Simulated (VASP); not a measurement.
# TlCl (Fm-3m) in VASP: settings compared

The runs below take TlCl through evGW0 quasiparticle levels, band structure, with LDA, PBE, PBEsol.

All numbers are computed with VASP 6.6.1; they aren't measurements. Logs are shortened: lines on timing, memory, paths and dates and some standing lists are left out, and cuts for length are marked.

### 1 The structure

It takes space group Fm-3m (No. 225, cubic). The conventional cell has a = 6.439 Å, b = 6.439 Å, c = 6.439 Å, α = 90.00°, β = 90.00°, γ = 90.00°. Tl (site symmetry m-3m) has 6 Cl at 3.22 Å as nearest neighbours. Cl (site symmetry m-3m) is surrounded by 6 Tl at 3.22 Å.

The cell comes from a database or a generator and needn't be the stable form of this composition.

### 2 EvGW0 quasiparticle levels, LDA

The input, POSCAR:

```
TlCl
1.0
    0.0000000000      3.2195507644      3.2195507644
    3.2195507644      0.0000000000      3.2195507644
    3.2195507644      3.2195507644      0.0000000000
Tl Cl
1 1
Direct
    0.0000000000      0.0000000000      0.0000000000
    0.5000000000      0.5000000000      0.5000000000
```

The input, INCAR.step1:

```
SYSTEM = TlCl
PREC = Accurate
ENCUT = 500
EDIFF = 1E-8
ISMEAR = 0
SIGMA = 0.01
LREAL = .False.
LASPH = .True.
NELM = 100
ALGO = Normal
LWAVE = .True.
LCHARG = .False.
```

The input, INCAR.step2:

```
SYSTEM = TlCl
PREC = Accurate
ENCUT = 500
EDIFF = 1E-8
ISMEAR = 0
SIGMA = 0.01
LREAL = .False.
LASPH = .True.
NELM = 1
ALGO = Exact
LWAVE = .True.
LCHARG = .False.
NBANDS = 162
LOPTICS = .True.
ISTART = 1
```

The input, INCAR.step3:

```
SYSTEM = TlCl
PREC = Accurate
ENCUT = 500
EDIFF = 1E-8
ISMEAR = 0
SIGMA = 0.01
LREAL = .False.
LASPH = .True.
ALGO = EVGW0
LWAVE = .False.
LCHARG = .False.
NELMGW = 4
NBANDS = 162
ENCUTGW = 100
NOMEGA = 48
PRECFOCK = Fast
ISTART = 1
NBANDSGW = 19
```

The input, KPOINTS:

```
regular mesh
0
Gamma
  5 5 5
  0 0 0
```

Potentials or basis: VASP PAW LDA potentials, release 64 (Tl_d_GW, Cl_GW).

Started as:

```bash
cat potpaw_LDA.64/Tl_d_GW/POTCAR potpaw_LDA.64/Cl_GW/POTCAR > POTCAR
cp INCAR.step1 INCAR
mpirun -np 1 vasp_std > vasp.out
cp INCAR.step2 INCAR
mpirun -np 1 vasp_std > vasp.out
cp INCAR.step3 INCAR
mpirun -np 1 vasp_std > vasp.out
```

OUTCAR:

```text
SYSTEM = TlCl
   PREC = Accurate
   ENCUT = 500
   EDIFF = 1E-8
   ISMEAR = 0
   LREAL = .False.
   LASPH = .True.
   NELMGW = 4
   ENCUTGW = 100
   PRECFOCK = Fast
   ISTART = 1

 ion  position               nearest neighbor table
   1  0.000  0.000  0.000-
   2  0.500  0.500  0.500-

  LATTYP: Found a face centered cubic cell.
 ALAT       =     6.4391015288

  Lattice vectors:

 A1 = (   0.0000000000,   3.2195507644,   3.2195507644)
 A2 = (   3.2195507644,   0.0000000000,   3.2195507644)
 A3 = (   3.2195507644,   3.2195507644,   0.0000000000)

Analysis of symmetry for initial positions (statically):
=====================================================================
 Subroutine PRICEL returns:
 Original cell was already a primitive cell.

 Routine SETGRP: Setting up the symmetry group for a
 face centered cubic supercell.

 Subroutine GETGRP returns: Found 48 space group operations
 (whereof 48 operations were pure point group operations)
 out of a pool of 48 trial point group operations.

The static configuration has the point symmetry O_h .

Analysis of symmetry for dynamics (positions and initial velocities):
=====================================================================
 Subroutine PRICEL returns:
 Original cell was already a primitive cell.

 Routine SETGRP: Setting up the symmetry group for a
 face centered cubic supercell.

 Subroutine GETGRP returns: Found 48 space group operations
 (whereof 48 operations were pure point group operations)
 out of a pool of 48 trial point group operations.

The dynamic configuration has the point symmetry O_h .

 Subroutine INISYM returns: Found 48 space group operations
 (whereof 48 operations are pure point group operations),
 and found     1 'primitive' translations

----------------------------------------------------------------------------------------

                                     Primitive cell

  volume of cell :      66.7446

  direct lattice vectors                    reciprocal lattice vectors
     0.000000000  3.219550764  3.219550764    -0.155301170  0.155301170  0.155301170
     3.219550764  0.000000000  3.219550764     0.155301170 -0.155301170  0.155301170
     3.219550764  3.219550764  0.000000000     0.155301170  0.155301170 -0.155301170

  length of vectors
     4.553132356  4.553132356  4.553132356     0.268989517  0.268989517  0.268989517

  position of ions in fractional coordinates (direct lattice)
     0.000000000  0.000000000  0.000000000
     0.500000000  0.500000000  0.500000000

  ion indices of the primitive-cell ions
   primitive index   ion index
                 1           1
                 2           2

----------------------------------------------------------------------------------------

 KPOINTS: regular mesh

Automatic generation of k-mesh.
 Grid dimensions read from file:
 generate k-points for:    5    5    5

 Generating k-lattice:

  Cartesian coordinates                     Fractional coordinates (reciprocal lattice)
    -0.031060234  0.031060234  0.031060234     0.200000000  0.000000000  0.000000000
     0.031060234 -0.031060234  0.031060234     0.000000000  0.200000000  0.000000000
     0.031060234  0.031060234 -0.031060234     0.000000000  0.000000000  0.200000000

  Length of vectors
     0.053797903  0.053797903  0.053797903

  Shift w.r.t. Gamma in fractional coordinates (k-lattice)
     0.000000000  0.000000000  0.000000000

 Subroutine IBZKPT returns following result:
 ===========================================

 Found     10 irreducible k-points:

 Following reciprocal coordinates:
            Coordinates               Weight
  0.000000  0.000000  0.000000      1.000000
  0.200000  0.000000  0.000000      8.000000
  0.400000  0.000000  0.000000      8.000000
  0.200000  0.200000  0.000000      6.000000
  0.400000  0.200000  0.000000     24.000000
 -0.400000  0.200000  0.000000     24.000000
 -0.200000  0.200000  0.000000     12.000000
  0.400000  0.400000  0.000000      6.000000
 -0.400000  0.400000  0.000000     12.000000
 -0.400000  0.400000  0.200000     24.000000
   k-points           NKPTS =     10   k-points in BZ     NKDIM =    125   number of bands    NBANDS=    162
   number of dos      NEDOS =    301   number of ions     NIONS =      2
   total plane-waves  NPLWV =  46656
   dimension x,y,z NGX =    36 NGY =   36 NGZ =   36
   dimension x,y,z NGXF=    72 NGYF=   72 NGZF=   72
   ions per type =               1   1
   NGX,Y,Z   is equivalent  to a cutoff of  13.14, 13.14, 13.14 a.u.
   NGXF,Y,Z  is equivalent  to a cutoff of  26.29, 26.29, 26.29 a.u.
 SYSTEM =  TlCl
   PREC   = accura    normal or accurate (medium, high low for compatibility)
   ISTART =      1    job   : 0-new  1-cont  2-samecut
   ICHARG =      0    charge: 1-file 2-atom 10-const
   ISPIN  =      1    spin polarized calculation?
   LNONCOLLINEAR =      F non collinear calculations
   LSORBIT =      F    spin-orbit coupling
   LASPH  =      T    aspherical Exc in radial PAW
   ENCUT  =  500.0 eV  36.75 Ry    6.06 a.u.   8.30  8.30  8.30*2*pi/ulx,y,z
   NELM   =     60;   NELMIN=  2; NELMDL=  0     # of ELM steps
   EDIFF  = 0.1E-07   stopping-criterion for ELM
   LREAL  =      F    real-space projection
   EDIFFG = 0.1E-06   stopping-criterion for IOM
   NSW    =      0    number of steps for IOM
   IBRION =     -1    ionic relax: 0-MD 1-quasi-New 2-CG
   NFREE  =      0    steps in history (QN), initial steepest desc. (CG)
   ISIF   =      0    stress and relaxation
   ISYM   =      3    0-nonsym 1-usesym 2-fastsym
   POTIM  = 0.5000    time-step for ionic-motion
   TEBEG  =    0.0;   TEEND  =   0.0 temperature during run
   PSTRESS=    0.0 pullay stress
   NELECT =      22.0000    total number of electrons
   NUPDOWN=      -1.0000    fix difference up-down
   EMIN   =  10.00;   EMAX   =-10.00  energy-range for DOS
   EFERMI =   0.00;   METHOD = LEGACY
   ISMEAR =     0;   SIGMA  =   0.01  broadening in eV -4-tet -1-fermi 0-gaus
   EFERMI_NEDOS =   21; number of points for ismear=-14 and -15
   IALGO  =     38    algorithm
   IMIX   =      4    mixing-type and parameters
     AMIX     =   0.40;   BMIX     =  1.00
     AMIX_MAG =   1.60;   BMIX_MAG =  1.00
  volume/ion in A,a.u.               =      33.37       225.21
  Fermi-wavevector in a.u.,A,eV,Ry     =   1.130864  2.137023 17.399862  1.278854
  Thomas-Fermi vector in A             =   2.267562
   LORBIT       =      0    0 simple, 1 ext, 2 COOP (PROOUT), +10 PAW based schemes
   GGA     = CA    functional components
   LHFCALC =     T    Hartree Fock is set to
   PRECFOCK=fast      Normal, Fast or Accurate (Low or Medium for compatibility)
   ENCUT4O =  -1.0   cutoff for four orbital integrals eV
   NKREDX  =     1    reduce k-point grid by
   NKREDY  =     1    reduce k-point grid by
   NKREDZ  =     1    reduce k-point grid by
   AEXX    =    1.0000 exact exchange contribution
   HFSCREEN=    0.0000 screening length (either q_TF or 0.3 A-1)
   HFSCREENC=   0.0000 screening length for correlation (either q_TF or 0.3 A-1)
   ENCUTFOCK=  -1.0 apply spherical cutoff to Coloumb kernel
   IVDW    =     0    specifies the selected vdW correction
   LEPSILON=     F    determine dielectric tensor
   LRPA    =     F    only Hartree local field effects (RPA)
   LRPAFORCE           =     F    calculate RPA forces
   ENCUTGW             = 100.0    cutoff for response function in eV
   ENCUTGWSOFT         =  80.0    soft cutoff for Coulomb kernel in GW response function in eV
   ENCUTLF             =  -1.0    cutoff for local field effects
   NELMGW              =     4    number of iterations in solving QP/BSE equation
   NELMHF              =     1    number of iterations in the inner HF iteration
   NKREDLFX            =     1    NKREDLFY  =   1   NKREDLFZ  =   1
 non-spin polarized calculation
 Gauss-broadening in eV      SIGMA  =   0.01
  energy-cutoff  :      500.00
  volume of cell :       66.74
 maximum number of plane-waves:      1708
 NGX is ok and might be reduce to    36
  NGX = 20; NGY = 20; NGZ = 20
   NGX = 17   NGY = 17   NGZ = 17
 maximum number of plane-waves:       169
 NGX is ok and might be reduce to    18

 QP shifts <psi_nk| G(iteration)W_0 |psi_nk>: iteration 1
 for sc-GW calculations column KS-energies equals QP-energies in previous step
 and V_xc(KS)=  KS-energies - (<T + V_ion + V_H > + <T+V_H+V_ion>^1  + <V_x>^1)

 k-point   1 :       0.0000    0.0000    0.0000
  band No.  KS-energies  QP-energies   sigma(KS)   V_xc(KS)     V^pw_x(r,r')   Z            occupation Imag(sigma)

      1    -124.8270    -138.4310     -28.2389     -11.1060     -34.6668       0.7940       2.0000       1.0531
      2     -13.9383     -15.4538     -16.9097     -14.8599     -23.9731       0.7394       2.0000       2.4952
      3      -9.9729     -13.2514     -20.3004     -16.2994     -23.7495       0.8194       2.0000       0.7780
      4      -9.9729     -13.2514     -20.3004     -16.2994     -23.7495       0.8194       2.0000       0.7780
      5      -9.9729     -13.2514     -20.3004     -16.2994     -23.7495       0.8194       2.0000       0.7780
      6      -9.9573     -13.2329     -20.3411     -16.3445     -23.8362       0.8196       2.0000       0.7918
[... 206 lines left out ...]
      6      -9.9204     -13.2088     -20.3879     -16.3812     -23.8414       0.8207       2.0000       0.7742
[... 11 lines left out ...]
     18      12.4312      14.1503      -7.6704      -9.6785      -3.7339       0.8561       0.0000      -0.8480
     19      12.6787      14.3449      -7.6405      -9.5769      -3.6547       0.8605       0.0000      -0.8895

 QP shifts <psi_nk| G(iteration)W_0 |psi_nk>: iteration 2

 k-point   1 :       0.0000    0.0000    0.0000
  band No. old QP-enery  QP-energies   sigma(KS)   T+V_ion+V_H  V^pw_x(r,r')   Z            occupation Imag(sigma)

      1    -138.4310    -141.1670     -28.1682    -113.7210     -34.6668       0.7911       2.0000       1.0058
      2     -15.4538     -15.8097     -16.8559       0.9216     -23.9731       0.7407       2.0000       2.5325
      3     -13.2514     -13.8046     -20.2524       6.3265     -23.7495       0.8201       2.0000       0.7868
      4     -13.2514     -13.8046     -20.2524       6.3265     -23.7495       0.8201       2.0000       0.7868
      5     -13.2514     -13.8046     -20.2524       6.3265     -23.7495       0.8201       2.0000       0.7868
      6     -13.2329     -13.7837     -20.2915       6.3873     -23.8362       0.8204       2.0000       0.8046
[... 206 lines left out ...]
      6     -13.2088     -13.7588     -20.3391       6.4608     -23.8414       0.8215       2.0000       0.7842
[... 11 lines left out ...]
     18      14.1503      14.2613      -7.8293      22.1096      -3.7339       0.8536       0.0000      -0.9200
     19      14.3449      14.4403      -7.7994      22.2556      -3.6547       0.8565       0.0000      -0.9663

 QP shifts <psi_nk| G(iteration)W_0 |psi_nk>: iteration 3

 k-point   1 :       0.0000    0.0000    0.0000
  band No. old QP-enery  QP-energies   sigma(KS)   T+V_ion+V_H  V^pw_x(r,r')   Z            occupation Imag(sigma)

      1    -141.1670    -141.7397     -28.1658    -113.7210     -34.6668       0.7956       2.0000       0.9978
      2     -15.8097     -15.8868     -16.8353       0.9216     -23.9731       0.7414       2.0000       2.5629
      3     -13.8046     -13.8974     -20.2442       6.3265     -23.7495       0.8203       2.0000       0.7891
      4     -13.8046     -13.8974     -20.2442       6.3265     -23.7495       0.8203       2.0000       0.7891
      5     -13.8046     -13.8974     -20.2442       6.3265     -23.7495       0.8203       2.0000       0.7891
      6     -13.7837     -13.8765     -20.2841       6.3873     -23.8362       0.8205       2.0000       0.8069
[... 206 lines left out ...]
      6     -13.7588     -13.8509     -20.3316       6.4608     -23.8414       0.8216       2.0000       0.7860
[... 11 lines left out ...]
     18      14.2613      14.2679      -7.8406      22.1096      -3.7339       0.8531       0.0000      -0.9232
     19      14.4403      14.4454      -7.8093      22.2556      -3.6547       0.8562       0.0000      -0.9688

 QP shifts <psi_nk| G(iteration)W_0 |psi_nk>: iteration 4

 k-point   1 :       0.0000    0.0000    0.0000
  band No. old QP-enery  QP-energies   sigma(KS)   T+V_ion+V_H  V^pw_x(r,r')   Z            occupation Imag(sigma)

      1    -141.7397    -141.8531     -28.1619    -113.7210     -34.6668       0.7916       2.0000       0.9981
      2     -15.8868     -15.9028     -16.8299       0.9216     -23.9731       0.7420       2.0000       2.5717
      3     -13.8974     -13.9132     -20.2431       6.3265     -23.7495       0.8203       2.0000       0.7893
      4     -13.8974     -13.9132     -20.2431       6.3265     -23.7495       0.8203       2.0000       0.7893
      5     -13.8974     -13.9132     -20.2431       6.3265     -23.7495       0.8203       2.0000       0.7893
      6     -13.8765     -13.8919     -20.2825       6.3873     -23.8362       0.8205       2.0000       0.8075
[... 205 lines left out ...]
      5     -13.8713     -13.8869     -20.2774       6.3871     -23.7978       0.8214       2.0000       0.7969
      6     -13.8509     -13.8665     -20.3306       6.4608     -23.8414       0.8216       2.0000       0.7862
[... 11 lines left out ...]
     18      14.2679      14.2681      -7.8415      22.1096      -3.7339       0.8531       0.0000      -0.9233
     19      14.4454      14.4455      -7.8101      22.2556      -3.6547       0.8562       0.0000      -0.9688
```

Wall time 50 min (1 thread of Intel Xeon Platinum 8488C (Sapphire Rapids), shared host); peak memory 0.94 GiB.

What came out:

- Band gap on the k mesh, mean-field level: 2.73 eV, direct
- Quasiparticle gap: 5.06 eV
- Least direct quasiparticle gap: 5.06 eV

Quasiparticle gap after each update of the energies (eV): 4.78, 5.02, 5.05, 5.06

Caveat: screening cutoff and mesh are small and nothing is extrapolated, so the quasiparticle values aren't converged; spin-orbit coupling is left out, which as a rule narrows the gap of such compounds by several tenths of an eV; an odd mesh through Γ misses points on the zone boundary, where band edges often lie.

[end of part 1 of 3]

Refining the calculation:

The output of one of the VASP runs behind these results (TlCl, GW on LDA, 5×5×5 mesh) holds a warning:

```
Automatic setting of frequency mesh for GW failed. Frequency mesh
properly not suitable for determining QP energies. Consider
increasing number of kpoints.
```

The frequency grid, with NOMEGA = 48 and OMEGAMAX left to VASP, is too coarse for a Kohn–Sham gap of 2.73 eV. The warning speaks of k-points, but it appears when OMEGAMAX/NOMEGA is more than about half the Kohn–Sham gap, and a denser frequency grid ends it on the same k mesh.

The run was repeated with these lines in the INCAR, and nothing else changed:

```
NOMEGA = 96
OMEGAMAX = 30
```

The warning no longer appears. A third run, with NOMEGA = 192, tests whether that is enough.

|  | first run | second run | third run |
| --- | --- | --- | --- |
| quasiparticle gap (eV) | 5.06 | 4.42 | 4.41 |

The coarse grid made the gap 0.64 eV wider than the second run's. Refining further moves it by only 0.01 eV, so about 4.41 eV is the value to keep from these settings. The k mesh, the bands and the response cutoff are unchanged, so this says nothing about their convergence.

All runs used VASP 6.6.1, the later ones in a build with local bug fixes that don't change this comparison. The second took 73 min on one core of an Intel Xeon Platinum 8375C, on a shared host.
